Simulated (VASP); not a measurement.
# Te (Pnma) in VASP: further runs

Runs on Te. Level: PBE. Tasks: single point, relaxation of cell and atoms.

Everything below comes from runs of VASP 6.6.1. Logs are shortened: lines on timing, memory, paths and dates and some standing lists are left out, and cuts for length are marked.

## 1. The cell of the first run

Symmetry: Pnma, No. 62, orthorhombic system. Conventional cell: a = 5.006 Å, b = 8.298 Å, c = 3.732 Å, α = 90.00°, β = 90.00°, γ = 90.00°. Te (site symmetry m) has 2 Te at 2.65 Å within 3.5 Å.

## 2. Single point, PBE

INCAR

```
  PREC = Accurate
  ENCUT = 520
  EDIFF = 1E-6
  ISMEAR = 0
  SIGMA = 0.1
  LREAL = False
  LASPH = True
  NELM = 100
  ALGO = Normal
  ISIF = 2
  LWAVE = False
  LCHARG = True
  GGA = PE
  LELF = True
  LVHAR = True
  NBANDS = 20
```

KPOINTS

```
Automatic mesh
0
Gamma
  4 2 6
```

POSCAR

```
Te
1.0
    5.0055233726      0.0000000000      0.0000000000
    0.0000000000      8.2982702700      0.0000000000
    0.0000000000      0.0000000000      3.7322716914
Te
4
Direct
    0.0205000000      0.2500000000      0.6348000000
    0.9795000000      0.7500000000      0.3652000000
    0.4795000000      0.7500000000      0.1348000000
    0.5205000000      0.2500000000      0.8652000000
```

Potentials or basis: VASP PAW PBE potentials, release 64 (Te).

On the command line:

```console
cat potpaw_PBE.64/Te/POTCAR > POTCAR
mpirun -np 1 vasp_std > vasp.out
```

OUTCAR:

```text
PREC = Accurate
   ENCUT = 520
   EDIFF = 1E-6
   ISMEAR = 0
   LREAL = False
   LASPH = True
   NELM = 100
   ISIF = 2
   GGA = PE

 ion  position               nearest neighbor table
   1  0.020  0.250  0.635-   4 2.65   4 2.65
   2  0.980  0.750  0.365-   3 2.65   3 2.65
   3  0.480  0.750  0.135-   2 2.65   2 2.65
   4  0.520  0.250  0.865-   1 2.65   1 2.65

  LATTYP: Found a simple orthorhombic cell.
 ALAT       =     3.7322716914
 B/A-ratio  =     1.3411465688
 C/A-ratio  =     2.2233832251

  Lattice vectors:

 A1 = (   0.0000000000,   0.0000000000,   3.7322716914)
 A2 = (   5.0055233726,   0.0000000000,   0.0000000000)
 A3 = (   0.0000000000,   8.2982702700,   0.0000000000)

Analysis of symmetry for initial positions (statically):
=====================================================================
 Subroutine PRICEL returns:
 Original cell was already a primitive cell.

 Routine SETGRP: Setting up the symmetry group for a
 simple orthorhombic supercell.

 Subroutine GETGRP returns: Found  8 space group operations
 (whereof  2 operations were pure point group operations)
 out of a pool of  8 trial point group operations.

The static configuration has the point symmetry S_2 .
 The point group associated with its full space group is D_2h.

Analysis of symmetry for dynamics (positions and initial velocities):
=====================================================================
 Subroutine PRICEL returns:
 Original cell was already a primitive cell.

 Routine SETGRP: Setting up the symmetry group for a
 simple orthorhombic supercell.

 Subroutine GETGRP returns: Found  8 space group operations
 (whereof  2 operations were pure point group operations)
 out of a pool of  8 trial point group operations.

The dynamic configuration has the point symmetry S_2 .
 The point group associated with its full space group is D_2h.

 Subroutine INISYM returns: Found  8 space group operations
 (whereof  2 operations are pure point group operations),
 and found     1 'primitive' translations

----------------------------------------------------------------------------------------

                                     Primitive cell

  volume of cell :     155.0281

  direct lattice vectors                    reciprocal lattice vectors
     5.005523373  0.000000000  0.000000000     0.199779309  0.000000000  0.000000000
     0.000000000  8.298270270  0.000000000     0.000000000  0.120507042  0.000000000
     0.000000000  0.000000000  3.732271691     0.000000000  0.000000000  0.267933335

  length of vectors
     5.005523373  8.298270270  3.732271691     0.199779309  0.120507042  0.267933335

  position of ions in fractional coordinates (direct lattice)
     0.020500000  0.250000000  0.634800000
     0.979500000  0.750000000  0.365200000
     0.479500000  0.750000000  0.134800000
     0.520500000  0.250000000  0.865200000

  ion indices of the primitive-cell ions
   primitive index   ion index
                 1           1
                 2           2
                 3           3
                 4           4

----------------------------------------------------------------------------------------

 KPOINTS: Automatic mesh

Automatic generation of k-mesh.
 Grid dimensions read from file:
 generate k-points for:    4    2    6

 Generating k-lattice:

  Cartesian coordinates                     Fractional coordinates (reciprocal lattice)
     0.049944827  0.000000000  0.000000000     0.250000000  0.000000000  0.000000000
     0.000000000  0.060253521  0.000000000     0.000000000  0.500000000  0.000000000
     0.000000000  0.000000000  0.044655556     0.000000000  0.000000000  0.166666667

  Length of vectors
     0.049944827  0.060253521  0.044655556

  Shift w.r.t. Gamma in fractional coordinates (k-lattice)
     0.000000000  0.000000000  0.000000000

 Subroutine IBZKPT returns following result:
 ===========================================

 Found     24 irreducible k-points:

 Following reciprocal coordinates:
            Coordinates               Weight
  0.000000  0.000000  0.000000      1.000000
  0.250000  0.000000  0.000000      2.000000
  0.500000  0.000000  0.000000      1.000000
  0.000000  0.500000  0.000000      1.000000
  0.250000  0.500000  0.000000      2.000000
  0.500000  0.500000  0.000000      1.000000
[... 16 lines left out ...]
  0.250000  0.500000  0.500000      2.000000
  0.500000  0.500000  0.500000      1.000000
   k-points           NKPTS =     24   k-points in BZ     NKDIM =     24   number of bands    NBANDS=     20
   number of dos      NEDOS =    301   number of ions     NIONS =      4
   total plane-waves  NPLWV =  71680
   dimension x,y,z NGX =    40 NGY =   64 NGZ =   28
   dimension x,y,z NGXF=    80 NGYF=  128 NGZF=   56
   ions per type =               4
   NGX,Y,Z   is equivalent  to a cutoff of  13.28, 12.82, 12.47 a.u.
   NGXF,Y,Z  is equivalent  to a cutoff of  26.57, 25.64, 24.94 a.u.
 SYSTEM =  unknown system
   PREC   = accura    normal or accurate (medium, high low for compatibility)
   ISTART =      0    job   : 0-new  1-cont  2-samecut
   ICHARG =      2    charge: 1-file 2-atom 10-const
   ISPIN  =      1    spin polarized calculation?
   LNONCOLLINEAR =      F non collinear calculations
   LSORBIT =      F    spin-orbit coupling
   LASPH  =      T    aspherical Exc in radial PAW
   ENCUT  =  520.0 eV  38.22 Ry    6.18 a.u.   9.31 15.43  6.94*2*pi/ulx,y,z
   NELM   =    100;   NELMIN=  2; NELMDL= -5     # of ELM steps
   EDIFF  = 0.1E-05   stopping-criterion for ELM
   LREAL  =      F    real-space projection
   EDIFFG = 0.1E-04   stopping-criterion for IOM
   NSW    =      0    number of steps for IOM
   IBRION =     -1    ionic relax: 0-MD 1-quasi-New 2-CG
   NFREE  =      0    steps in history (QN), initial steepest desc. (CG)
   ISIF   =      2    stress and relaxation
   ISYM   =      2    0-nonsym 1-usesym 2-fastsym
   POTIM  = 0.5000    time-step for ionic-motion
   TEBEG  =    0.0;   TEEND  =   0.0 temperature during run
   PSTRESS=    0.0 pullay stress
   NELECT =      24.0000    total number of electrons
   NUPDOWN=      -1.0000    fix difference up-down
   EMIN   =  10.00;   EMAX   =-10.00  energy-range for DOS
   EFERMI =   0.00;   METHOD = LEGACY
   ISMEAR =     0;   SIGMA  =   0.10  broadening in eV -4-tet -1-fermi 0-gaus
   EFERMI_NEDOS =   21; number of points for ismear=-14 and -15
   IALGO  =     38    algorithm
   IMIX   =      4    mixing-type and parameters
     AMIX     =   0.40;   BMIX     =  1.00
     AMIX_MAG =   1.60;   BMIX_MAG =  1.00
  volume/ion in A,a.u.               =      38.76       261.55
  Fermi-wavevector in a.u.,A,eV,Ry     =   0.879040  1.661144 10.513368  0.772711
  Thomas-Fermi vector in A             =   1.999209
   LORBIT       =      0    0 simple, 1 ext, 2 COOP (PROOUT), +10 PAW based schemes
   GGA     = PE    functional components
   LHFCALC =     F    Hartree Fock is set to
   AEXX    =    0.0000 exact exchange contribution
   IVDW    =     0    specifies the selected vdW correction
   LEPSILON=     F    determine dielectric tensor
   LRPA    =     F    only Hartree local field effects (RPA)
 non-spin polarized calculation
 Gauss-broadening in eV      SIGMA  =   0.10
  energy-cutoff  :      520.00
  volume of cell :      155.03
 maximum number of plane-waves:      4204
 NGX is ok and might be reduce to    40
   NGX = 19   NGY = 31   NGZ = 13

 number of electron      23.9999996 magnetization

 Free energy of the ion-electron system (eV)
  ---------------------------------------------------
  ext. energy  EPLUGINS =         0.00000000
  ---------------------------------------------------
  free energy    TOTEN  =       -10.42926027 eV

  energy without entropy =      -10.39567062  energy(sigma->0) =      -10.41246545

 E-fermi :   4.2217     XC(G=0):  -8.3363

 val. band max:        4.2177365132   @ k =   0.2500   0.5000   0.5000
 cond. band min:       4.2321842764   @ k =   0.0000   0.0000   0.1667
 fundamental gap:      0.0144477631
 Fermi energy:         4.2216789247

 k-point     1 :       0.0000    0.0000    0.0000
  band No.  band energies     occupation
      1      -9.2678      2.00000
      2      -9.0548      2.00000
      3      -4.1300      2.00000
      4      -3.8863      2.00000
      5      -1.7738      2.00000
      6      -1.5979      2.00000
[... 12 lines left out ...]
     19      11.5061      0.00000
     20      11.6156      0.00000

 k-point     2 :       0.2500    0.0000    0.0000
  band No.  band energies     occupation
      1      -8.8847      2.00000
      2      -8.6711      2.00000
      3      -5.8802      2.00000
      4      -5.6568      2.00000
      5       0.2906      2.00000
      6       0.4789      2.00000
[... 12 lines left out ...]
     19      10.2495      0.00000
     20      10.7699      0.00000

 k-point     3 :       0.5000    0.0000    0.0000
  band No.  band energies     occupation
      1      -7.7389      2.00000
      2      -7.7389      2.00000
      3      -7.5229      2.00000
      4      -7.5229      2.00000
      5       1.3736      2.00000
      6       1.3736      2.00000
[... 12 lines left out ...]
     19       9.9090      0.00000
     20       9.9090      0.00000

 k-point     4 :       0.0000    0.5000    0.0000
  band No.  band energies     occupation
      1      -9.1646      2.00000
      2      -9.1646      2.00000
      3      -4.0126      2.00000
      4      -4.0126      2.00000
      5      -1.6885      2.00000
      6      -1.6885      2.00000
[... 429 lines left out ...]
 k-point    23 :       0.2500    0.5000    0.5000
  band No.  band energies     occupation
      1      -8.0499      2.00000
      2      -8.0499      2.00000
      3      -5.2838      2.00000
      4      -5.2838      2.00000
      5      -1.0494      2.00000
      6      -1.0494      2.00000
[... 12 lines left out ...]
     19      10.5635      0.00000
     20      10.5635      0.00000

 k-point    24 :       0.5000    0.5000    0.5000
  band No.  band energies     occupation
      1      -6.9499      2.00000
      2      -6.9499      2.00000
      3      -6.9499      2.00000
      4      -6.9499      2.00000
      5      -0.0326      2.00000
      6      -0.0326      2.00000
[... 12 lines left out ...]
     19       8.9872      0.00000
     20       8.9872      0.00000

------------------------ aborting loop because EDIFF is reached ----------------------------------------

  FORCE on cell =-STRESS in cart. coord.  units (eV):
  Direction    XX          YY          ZZ          XY          YZ          ZX
  --------------------------------------------------------------------------------------
  -------------------------------------------------------------------------------------
  Total       18.2851119     -0.9985703      1.6212498      0.0000000      0.0000000      0.0000000
  in kB      188.9721849    -10.3199813     16.7552229      0.0000000      0.0000000      0.0000000
  external PRESSURE =      65.1358088 kB  Pullay stress =       0.0000000 kB

 VOLUME and BASIS-vectors are now :
 -----------------------------------------------------------------------------
  energy-cutoff  :      520.00
  volume of cell :      155.03
      direct lattice vectors                 reciprocal lattice vectors
     5.005523373  0.000000000  0.000000000     0.199779309  0.000000000  0.000000000
     0.000000000  8.298270270  0.000000000     0.000000000  0.120507042  0.000000000
     0.000000000  0.000000000  3.732271691     0.000000000  0.000000000  0.267933335

 POSITION                                       TOTAL-FORCE (eV/Angst)
 -----------------------------------------------------------------------------------
      0.10261      2.07457      2.36925        -0.016466     -0.000000     -1.095927
      4.90291      6.22370      1.36303         0.016466      0.000000      1.095927
      2.40015      6.22370      0.50311         0.016466      0.000000     -1.095927
      2.60537      2.07457      3.22916        -0.016466      0.000000      1.095927
 -----------------------------------------------------------------------------------
    total drift:                                0.000000     -0.000000      0.000000

  FREE ENERGIE OF THE ION-ELECTRON SYSTEM (eV)
  ---------------------------------------------------
  free  energy   TOTEN  =       -10.4292602706 eV

  energy  without entropy=      -10.3956706202  energy(sigma->0) =      -10.41246545
```

Run time: 39 s. Hardware: 1 thread of Intel Xeon Platinum 8488C (Sapphire Rapids), shared host; peak memory 0.26 GiB.

What came out:

| Quantity | Value |
| --- | --- |
| Free energy | -10.4293 eV |
| Pressure | 6.5 GPa |
| Largest force | 1.096 eV/Å |
| Band gap on the k mesh | zero (band 12 reaches 5.07 eV, above the bottom of band 13 at 3.72 eV) |

Forces on the atoms (eV/Å):
```
Te  -0.016  0.000 -1.096
Te   0.016  0.000  1.096
Te   0.016  0.000 -1.096
Te  -0.016  0.000  1.096
```

Levels at points of the mesh, in eV from the Fermi level:
```tsv
k point	band 10	band 11	band 12	band 13	band 14	band 15
(0.00, 0.00, 0.00)	-0.10	-0.09	0.27	0.31	1.53	3.67
(0.50, 0.00, 0.00)	-0.96	-0.90	-0.90	2.08	2.08	2.17
(0.00, 0.50, 0.00)	-0.19	0.34	0.34	0.63	0.63	5.33
(0.50, 0.50, 0.00)	-1.02	-1.02	-1.02	2.13	2.13	2.13
(0.00, 0.00, 0.50)	-2.68	-0.96	-0.96	0.81	0.81	2.05
(0.50, 0.00, 0.50)	-1.77	-0.73	-0.73	2.33	2.33	2.46
(0.00, 0.50, 0.50)	-2.46	-1.00	-1.00	0.54	0.54	2.03
(0.50, 0.50, 0.50)	-1.19	-1.19	-1.19	2.38	2.38	2.38
```

Caveat: the k points lie up to 0.38 Å⁻¹ apart; spin-orbit coupling is left out, which moves the levels of the heavy elements; this functional lacks dispersion, which binds the layers, so the pressure and a relaxed spacing across them are unreliable; forces of over 1 eV/Å act on the atoms, so gaps and moduli don't describe the material at rest.

## 3. Relaxation of cell and atoms, PBE

INCAR

```
SYSTEM = Te
ALGO     = Normal         ! electronic algorithm
EDIFF    = 1E-6           ! SCF threshold, eV
EDIFFG   = -0.04          ! ionic threshold
ENCUT    = 600            ! plane-wave cutoff, eV
GGA      = PE             ! functional
IBRION   = 2              ! ionic algorithm
ISIF     = 3              ! what is computed and relaxed
ISMEAR   = 0              ! smearing method
LASPH    = .True.         ! aspherical terms in the spheres
LCHARG   = .False.        ! write CHGCAR
LREAL    = .False.        ! projectors in reciprocal space
LWAVE    = .False.        ! write WAVECAR
NELM     = 100            ! most SCF steps
NSW      = 90             ! ionic steps
PREC     = Accurate       ! precision mode
SIGMA    = 0.1            ! smearing width, eV
```

KPOINTS

```
k-points
0
Gamma
  4 2 6
  0 0 0
```

POSCAR is that of step 2.

Potentials or basis: VASP PAW PBE potentials, release 64 (Te).

On the command line:

```console
cat potpaw_PBE.64/Te/POTCAR > POTCAR
mpirun -np 1 vasp_std > vasp.out
```

Wall time 26 min (1 thread of Intel Xeon Platinum 8488C (Sapphire Rapids), shared host); peak memory 0.32 GiB.

The run converged. Its results:

```yaml
Free_energy: -11.9344 eV
Relaxed_volume: 31.81 Å³/atom
Relaxed_cell: a = 6.101 Å, b = 6.512 Å, c = 3.203 Å, α = 90.00°, β = 90.00°, γ = 90.00°
Space_group_after_relaxing_to_0.05_Å: Cmmm (No. 65)
Energy_gained_by_relaxing: 376.3 meV/atom
Ionic_steps: 64
Pressure_after_relaxing: -0.1 GPa
Largest_force_after_relaxing: 0.026 eV/Å
```

Forces in eV/Å, atoms in the order of the input:
```
Te   0.010  0.000 -0.024
Te  -0.010  0.000  0.024
Te  -0.010  0.000 -0.024
Te   0.010  0.000  0.024
```

Stress tensor (GPa, compression positive):
```
-0.06  0.00  0.00
 0.00 -0.15  0.00
 0.00  0.00 -0.03
```

The path:
| step | energy change (eV) | largest force (eV/Å) | pressure (GPa) | volume (Å³) |
| --- | --- | --- | --- | --- |
| 1 | 0.0000 | 1.0959 | 6.51 | 155.03 |
| 3 | -0.6910 | 0.2769 | -1.66 | 168.97 |
| 5 | -0.6949 | 0.3307 | -1.23 | 167.86 |
| 7 | -1.0433 | 0.0649 | -0.05 | 144.79 |
| 9 | -1.0519 | 0.0444 | 0.43 | 142.01 |
| 11 | -1.0574 | 0.0370 | -0.16 | 142.59 |
| 13 | -1.0586 | 0.0349 | -0.06 | 141.79 |
| 15 | -1.0626 | 0.0389 | 0.59 | 137.46 |
| 17 | -1.0638 | 0.0453 | 0.76 | 136.41 |
| 19 | -1.0649 | 0.0487 | 1.00 | 135.06 |
| 21 | -1.0650 | 0.0484 | 1.05 | 134.72 |
| 23 | -1.0655 | 0.0462 | 1.08 | 134.44 |
| 25 | -1.0663 | 0.0352 | 1.25 | 133.31 |
| 27 | -1.0669 | 0.0364 | 1.20 | 133.59 |
| 29 | -1.0718 | 0.0332 | 1.02 | 133.87 |
| 31 | -1.0838 | 0.0906 | 0.34 | 135.00 |
| 33 | -1.0895 | 0.1740 | -0.43 | 136.41 |
| 35 | -1.1114 | 0.2177 | -0.27 | 135.50 |
| 37 | -1.1172 | 0.2213 | -0.14 | 134.97 |
| 39 | -1.1614 | 0.1844 | 0.36 | 132.21 |
| 41 | -1.1639 | 0.1620 | 0.74 | 130.67 |
| 43 | -1.1826 | 0.1505 | 0.31 | 131.48 |
| 45 | -1.2955 | 0.0337 | -1.77 | 132.37 |
| 47 | -1.2958 | 0.0230 | -1.68 | 132.35 |
| 49 | -1.3139 | 0.1511 | -1.01 | 128.81 |
| 51 | -1.3333 | 0.1527 | -0.39 | 127.31 |
| 53 | -1.3463 | 0.1604 | 0.39 | 125.63 |
| 55 | -1.3720 | 0.2601 | -0.03 | 128.62 |
| 57 | -1.3839 | 0.2292 | -0.23 | 129.69 |
| 59 | -1.4052 | 0.1813 | -0.57 | 131.42 |
| 61 | -1.4654 | 0.0446 | -2.01 | 132.45 |
| 63 | -1.5047 | 0.0197 | -0.26 | 127.75 |
| 64 | -1.5051 | 0.0261 | -0.08 | 127.26 |

Final structure:
```
Te
1.0
     6.10143    0.00000    0.00000
     0.00000    6.51167    0.00000
     0.00000    0.00000    3.20299
Te
4
Direct
  0.99846 0.25000 0.75330
  0.00154 0.75000 0.24670
  0.50154 0.75000 0.25330
  0.49846 0.25000 0.74670
```

Levels at points of the mesh, in eV from the Fermi level:
| k point | band 8 | band 9 | band 10 | band 11 | band 12 | band 13 | band 14 | band 15 | band 16 |
| --- | --- | --- | --- | --- | --- | --- | --- | --- | --- |
| (0.00, 0.00, 0.00) | -3.36 | 0.47 | 1.21 | 2.20 | 2.40 | 2.52 | 2.55 | 2.98 | 3.61 |
| (0.50, 0.00, 0.00) | -2.52 | -1.25 | -1.25 | 1.21 | 1.21 | 1.96 | 1.96 | 3.14 | 3.14 |
| (0.00, 0.50, 0.00) | -3.06 | -1.02 | -1.02 | 1.74 | 1.74 | 3.02 | 3.02 | 3.49 | 3.49 |
| (0.50, 0.50, 0.00) | -2.26 | -1.96 | -1.96 | -1.96 | -1.96 | 2.49 | 2.49 | 2.49 | 2.49 |
| (0.00, 0.00, 0.50) | -3.98 | -3.26 | -3.26 | -2.18 | -2.18 | -0.20 | -0.20 | 3.28 | 3.28 |
| (0.50, 0.00, 0.50) | -4.38 | -1.42 | -1.42 | -1.33 | -1.33 | -0.42 | -0.42 | -0.40 | -0.40 |
| (0.00, 0.50, 0.50) | -3.97 | -3.70 | -3.70 | -0.96 | -0.96 | 0.84 | 0.84 | 2.77 | 2.77 |
| (0.50, 0.50, 0.50) | -4.84 | -0.39 | -0.39 | -0.39 | -0.39 | -0.21 | -0.21 | -0.21 | -0.21 |

Caveat: the k points lie up to 0.48 Å⁻¹ apart in the final cell; the volume moved by over 15 % at a fixed basis, so the end points are rough; the bands computed are all filled at some k points, so no gap is given; spin-orbit coupling is left out, which moves the levels of the heavy elements; this functional lacks dispersion, which binds the layers, so the pressure and a relaxed spacing across them are unreliable.

The «fundamental gap» in VASP's log is the distance between the sampled levels on either side of the Fermi energy, which even a metal has on a finite mesh.

A closer look at the VASP input:

There is a warning in the output of one of the VASP runs behind these results (Te, PBE, 4×2×6 mesh):

```
Your highest band is occupied at some k-points! Unless you are
performing a calculation for an insulator or semiconductor, without
unoccupied bands, you have included TOO FEW BANDS!! Please increase
the parameter NBANDS in file INCAR to ensure that the highest band
is unoccupied at all k-points. It is always recommended to include
a few unoccupied bands to accelerate the convergence of
molecular-dynamics runs (even for insulators or semiconductors),
since the presence of unoccupied bands improves wavefunction
prediction and helps to suppress 'band-crossings'.
```

With 16 bands the highest one wasn't always empty. A run without an empty band can't tell whether further states should be occupied, and if they should, its results are off.

So the calculation was run again with this line in the INCAR, and nothing else changed:

```
NBANDS = 23
```

The warning no longer appears.

|  | first run | second run |
| --- | --- | --- |
| energy per atom, σ → 0 (eV) | -2.9819 | -2.9421 |
| relaxed volume per atom (Å³) | 31.81 | 31.82 |
| relaxed length of the first cell vector (Å) | 6.101 | 6.195 |
| relaxed length of the second cell vector (Å) | 6.512 | 6.509 |
| relaxed length of the third cell vector (Å) | 3.203 | 3.157 |

With the change the energy per atom rises by 0.0398 eV. The second run ends at a higher free energy than the first, so it may have settled in another state. The second run ends far from its input cell, whose plane waves it kept, so it should be relaxed again from there. The other settings and the input cell are as before, and weren't tested.

Both runs used VASP 6.6.1, the later one in a build with local bug fixes that don't change this comparison. The second took 26 min on one core of an Intel Xeon 6975P-C, on a shared host.
